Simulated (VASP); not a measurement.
# C3N (Fm-3m) in VASP: a series of runs, part 2 of 2

VASP 6.6.1. The steps go on from the part before.

### 4 Single point, PBE

This run uses another cell than the first one, of 6.82 Å³/atom, 0.993 times its volume.

Input file INCAR:

```
SYSTEM = C3N
PREC = Accurate ; ENCUT = 520
EDIFF = 1E-6 ; ISMEAR = 0
SIGMA = 0.1 ; LREAL = .FALSE.
LASPH = .TRUE. ; NELM = 80
ALGO = Normal ; ISIF = 2
LWAVE = .FALSE. ; LCHARG = .FALSE.
GGA = PE ; NBANDS = 16
```

Input file KPOINTS:

```
Automatic mesh
0
G
  16 16 16
  0 0 0
```

Input file POSCAR:

```
C3N
1.0
    0.0000000000      2.3898647306      2.3898647306
    2.3898647306      0.0000000000      2.3898647306
    2.3898647306      2.3898647306      0.0000000000
C N
3 1
Direct
    0.2500000000      0.2500000000      0.2500000000
    0.7500000000      0.7500000000      0.7500000000
    0.5000000000      0.5000000000      0.5000000000
    0.0000000000      0.0000000000      0.0000000000
```

Potentials or basis: VASP PAW PBE potentials, release 64 (C, N).

Run with:

```console
cat potpaw_PBE.64/C/POTCAR potpaw_PBE.64/N/POTCAR > POTCAR
mpirun -np 1 vasp_std > vasp.out
```

OUTCAR:

```text
SYSTEM = C3N
   PREC = Accurate
   ENCUT = 520
   EDIFF = 1E-6
   ISMEAR = 0
   LREAL = .FALSE.
   LASPH = .TRUE.
   NELM = 80
   ISIF = 2
   GGA = PE

 ion  position               nearest neighbor table
   1  0.250  0.250  0.250-   3 2.07   3 2.07   3 2.07   3 2.07
   2  0.750  0.750  0.750-   3 2.07   3 2.07   3 2.07   3 2.07
   3  0.500  0.500  0.500-   1 2.07   2 2.07   1 2.07   1 2.07   1 2.07   2 2.07   2 2.07   2 2.07

   4  0.000  0.000  0.000-

  LATTYP: Found a face centered cubic cell.
 ALAT       =     4.7797294612

  Lattice vectors:

 A1 = (   0.0000000000,   2.3898647306,   2.3898647306)
 A2 = (   2.3898647306,   0.0000000000,   2.3898647306)
 A3 = (   2.3898647306,   2.3898647306,   0.0000000000)

Analysis of symmetry for initial positions (statically):
=====================================================================
 Subroutine PRICEL returns:
 Original cell was already a primitive cell.

 Routine SETGRP: Setting up the symmetry group for a
 face centered cubic supercell.

 Subroutine GETGRP returns: Found 48 space group operations
 (whereof 48 operations were pure point group operations)
 out of a pool of 48 trial point group operations.

The static configuration has the point symmetry O_h .

Analysis of symmetry for dynamics (positions and initial velocities):
=====================================================================
 Subroutine PRICEL returns:
 Original cell was already a primitive cell.

 Routine SETGRP: Setting up the symmetry group for a
 face centered cubic supercell.

 Subroutine GETGRP returns: Found 48 space group operations
 (whereof 48 operations were pure point group operations)
 out of a pool of 48 trial point group operations.

The dynamic configuration has the point symmetry O_h .

 Subroutine INISYM returns: Found 48 space group operations
 (whereof 48 operations are pure point group operations),
 and found     1 'primitive' translations

[... 114 lines left out ...]
   EFERMI_NEDOS =   21; number of points for ismear=-14 and -15
   IALGO  =     38    algorithm
   IMIX   =      4    mixing-type and parameters
     AMIX     =   0.40;   BMIX     =  1.00
     AMIX_MAG =   1.60;   BMIX_MAG =  1.00
  volume/ion in A,a.u.               =       6.82        46.06
  Fermi-wavevector in a.u.,A,eV,Ry     =   1.398002  2.641841 26.591360  1.954410
  Thomas-Fermi vector in A             =   2.521203
   LORBIT       =      0    0 simple, 1 ext, 2 COOP (PROOUT), +10 PAW based schemes
   GGA     = PE    functional components
   LHFCALC =     F    Hartree Fock is set to
   AEXX    =    0.0000 exact exchange contribution
   IVDW    =     0    specifies the selected vdW correction
   LEPSILON=     F    determine dielectric tensor
   LRPA    =     F    only Hartree local field effects (RPA)
 non-spin polarized calculation
 Gauss-broadening in eV      SIGMA  =   0.10
  energy-cutoff  :      520.00
  volume of cell :       27.30
 maximum number of plane-waves:       754
 NGX is ok and might be reduce to    28
   NGX = 13   NGY = 13   NGZ = 13

 number of electron      17.0000000 magnetization

 Free energy of the ion-electron system (eV)
  ---------------------------------------------------
  ext. energy  EPLUGINS =         0.00000000
  ---------------------------------------------------
  free energy    TOTEN  =       -18.80272985 eV

  energy without entropy =      -18.79306090  energy(sigma->0) =      -18.79789537

 E-fermi :   7.8203     XC(G=0): -13.0567

 val. band max:        7.8161770312   @ k =   0.5000   0.3750   0.0000
 cond. band min:       7.8287618882   @ k =   0.3750   0.3125   0.0000
 fundamental gap:      0.0125848570
 Fermi energy:         7.8202937744

 k-point     1 :       0.0000    0.0000    0.0000
  band No.  band energies     occupation
      1     -12.1800      2.00000
      2      -0.9925      2.00000
      3       2.9248      2.00000
      4       4.0384      2.00000
      5       4.0384      2.00000
      6       4.0384      2.00000
[... 433 lines left out ...]
      3       1.8388      2.00000
      4       3.1614      2.00000
      5       3.6287      2.00000
      6       4.1026      2.00000
[... 8 lines left out ...]
     15      15.5073      0.00000
     16      15.6542      0.00000

 [... further k-points ...]
[... 5 lines left out ...]
  --------------------------------------------------------------------------------------
  -------------------------------------------------------------------------------------
  Total       -0.0051028     -0.0051028     -0.0051028      0.0000000      0.0000000     -0.0000000
  in kB       -0.2994830     -0.2994830     -0.2994830      0.0000000      0.0000000     -0.0000000
  external PRESSURE =      -0.2994830 kB  Pullay stress =       0.0000000 kB

 VOLUME and BASIS-vectors are now :
 -----------------------------------------------------------------------------
  energy-cutoff  :      520.00
  volume of cell :       27.30
      direct lattice vectors                 reciprocal lattice vectors
     0.000000000  2.389864731  2.389864731    -0.209216862  0.209216862  0.209216862
     2.389864731  0.000000000  2.389864731     0.209216862 -0.209216862  0.209216862
     2.389864731  2.389864731  0.000000000     0.209216862  0.209216862 -0.209216862

 POSITION                                       TOTAL-FORCE (eV/Angst)
 -----------------------------------------------------------------------------------
      1.19493      1.19493      1.19493        -0.000000     -0.000000     -0.000000
      3.58480      3.58480      3.58480         0.000000      0.000000      0.000000
      2.38986      2.38986      2.38986        -0.000000      0.000000     -0.000000
      0.00000      0.00000      0.00000        -0.000000      0.000000     -0.000000
 -----------------------------------------------------------------------------------
    total drift:                                0.000000     -0.000000      0.000000

  FREE ENERGIE OF THE ION-ELECTRON SYSTEM (eV)
  ---------------------------------------------------
  free  energy   TOTEN  =       -18.8027298454 eV

  energy  without entropy=      -18.7930609029  energy(sigma->0) =      -18.79789537
```

stdout:

```text
POSCAR found type information on POSCAR C N
 POSCAR found :  2 types and       4 ions
 scaLAPACK will be used
 LDA part: xc-table for (Slater+PW92), standard interpolation
 POSCAR, INCAR and KPOINTS ok, starting setup
 FFT: planning ... GRIDC
 FFT: planning ... GRID_SOFT
 FFT: planning ... GRID
 WAVECAR not read
 entering main loop
```

Run time: 49 s. Hardware: 1 thread of Intel Xeon Platinum 8488C (Sapphire Rapids), shared host; peak memory 0.18 GiB.

Results:

```yaml
Free_energy: -18.8027 eV
Pressure: 0.0 GPa
```

### 5 Relaxation of cell and atoms, PBE

Input file INCAR:

```
PREC = Accurate ; ENCUT = 600
EDIFF = 1E-7 ; ISMEAR = 0
SIGMA = 0.1 ; LREAL = F
LASPH = T ; NELM = 60
ALGO = Normal ; ISIF = 3
LWAVE = F ; LCHARG = F
GGA = PE ; IBRION = 2
NSW = 100 ; EDIFFG = -0.01
```

Input file KPOINTS:

```
Automatic mesh
0
Gamma
  16 16 16
```

Input file POSCAR:

```
C3N
1.0
    0.0000000000      2.3954591850      2.3954591850
    2.3954591850      0.0000000000      2.3954591850
    2.3954591850      2.3954591850      0.0000000000
C N
3 1
Direct
    0.2500000000      0.2500000000      0.2500000000
    0.7500000000      0.7500000000      0.7500000000
    0.5000000000      0.5000000000      0.5000000000
    0.0000000000      0.0000000000      0.0000000000
```

Run with:

```console
cat potpaw_PBE.64/C/POTCAR potpaw_PBE.64/N/POTCAR > POTCAR
mpirun -np 1 vasp_std > vasp.out
```

Wall time 3.2 min (1 thread of Intel Xeon Platinum 8488C (Sapphire Rapids), shared host); peak memory 0.19 GiB.

Results (log left out):

| Item | Value |
| --- | --- |
| Free energy | -18.8062 eV |
| Relaxed volume | 6.80 Å³/atom |
| Relaxed cell | a = 3.375 Å, b = 3.375 Å, c = 3.375 Å, α = 60.00°, β = 60.00°, γ = 60.00° |
| Space group after relaxing (to 0.05 Å) | Fm-3m (No. 225) |
| Energy gained by relaxing | 0.4 meV/atom |
| Ionic steps | 2 |
| Pressure after relaxing | 0.1 GPa |

The path:
```
step  energy change (eV)  largest force (eV/Å)  pressure (GPa)  volume (Å³)
   1              0.0000                0.0000           -1.75        27.49
   2             -0.0015                0.0000            0.14        27.19
```

Final structure:
```
C N
1.0
     0.00000    2.38676    2.38676
     2.38676    0.00000    2.38676
     2.38676    2.38676    0.00000
C N
3 1
Direct
  0.25000 0.25000 0.25000
  0.75000 0.75000 0.75000
  0.50000 0.50000 0.50000
  0.00000 0.00000 0.00000
```

Levels at points of the mesh, in eV from the Fermi level:
| k point | band 6 | band 7 | band 8 | band 9 | band 10 | band 11 | band 12 |
| --- | --- | --- | --- | --- | --- | --- | --- |
| (0.00, 0.00, 0.00) | -3.80 | -2.76 | -2.76 | -2.76 | -1.67 | -1.67 | -1.67 |
| (0.50, 0.00, 0.00) | -5.20 | -4.38 | -4.38 | 0.73 | 1.23 | 3.60 | 3.60 |
| (0.50, 0.50, 0.00) | -8.39 | 1.54 | 1.54 | 1.85 | 3.17 | 3.17 | 3.21 |

Caveat: the bands computed are all filled at some k points, so no gap is given.

### 6 Overview

| task | cell | k mesh | cutoff (eV) | gap on the mesh (eV) | pressure (GPa) | relaxed volume (Å³/atom) |
| --- | --- | --- | --- | --- | --- | --- |
| single point | a = 3.388 Å, angles 60.0°, 4 atoms | 6 × 6 × 6 | 520 | none | 0.0 | - |
| relaxation of cell and atoms | relaxed from a = 4.137 Å, angles 60.0°, 4 atoms | 6 × 6 × 6 | 600 | - | -0.3 | 6.89 |
| single point | a = 3.380 Å, angles 60.0°, 4 atoms | 16 × 16 × 16 | 520 | none | 0.0 | - |
| relaxation of cell and atoms | relaxed from a = 3.388 Å, angles 60.0°, 4 atoms | 16 × 16 × 16 | 600 | - | 0.1 | 6.80 |

Alike in all rows: level PBE; potentials or basis VASP PAW PBE potentials, release 64 (C, N); no spin polarisation; smearing gaussian 0.1 eV.

Caveats: some runs use coarse meshes; the bands computed are all filled at some k points, so no gap is given (some runs); the volume moved by over 15 % at a fixed basis, so the end points are rough (some runs).

Absolute energies hang on the potentials; compare differences alone.

Refining the calculation:

There is a warning in the output of one of the VASP runs behind these results (C3N, PBE, 16×16×16 mesh):

```
Your highest band is occupied at some k-points! Unless you are
performing a calculation for an insulator or semiconductor, without
unoccupied bands, you have included TOO FEW BANDS!! Please increase
the parameter NBANDS in file INCAR to ensure that the highest band
is unoccupied at all k-points. It is always recommended to include
a few unoccupied bands to accelerate the convergence of
molecular-dynamics runs (even for insulators or semiconductors),
since the presence of unoccupied bands improves wavefunction
prediction and helps to suppress 'band-crossings'.
```

With 12 bands the highest one wasn't always empty. A run without an empty band can't tell whether further states should be occupied, and if they should, its results are off.

The run was repeated with this line in the INCAR, all else as before:

```
NBANDS = 18
```

The warning no longer appears.

|  | first run | second run |
| --- | --- | --- |
| energy per atom, σ → 0 (eV) | -4.7004 | -4.7005 |
| relaxed volume per atom (Å³) | 6.80 | 6.81 |
| relaxed length of the first cell vector (Å) | 3.375 | 3.377 |

Here the values hardly move, which could only be known by checking.

Both runs used VASP 6.6.1, the later one in a build with local bug fixes. The second took 47 s on one core of an Intel Xeon 6975P-C, on a shared host.
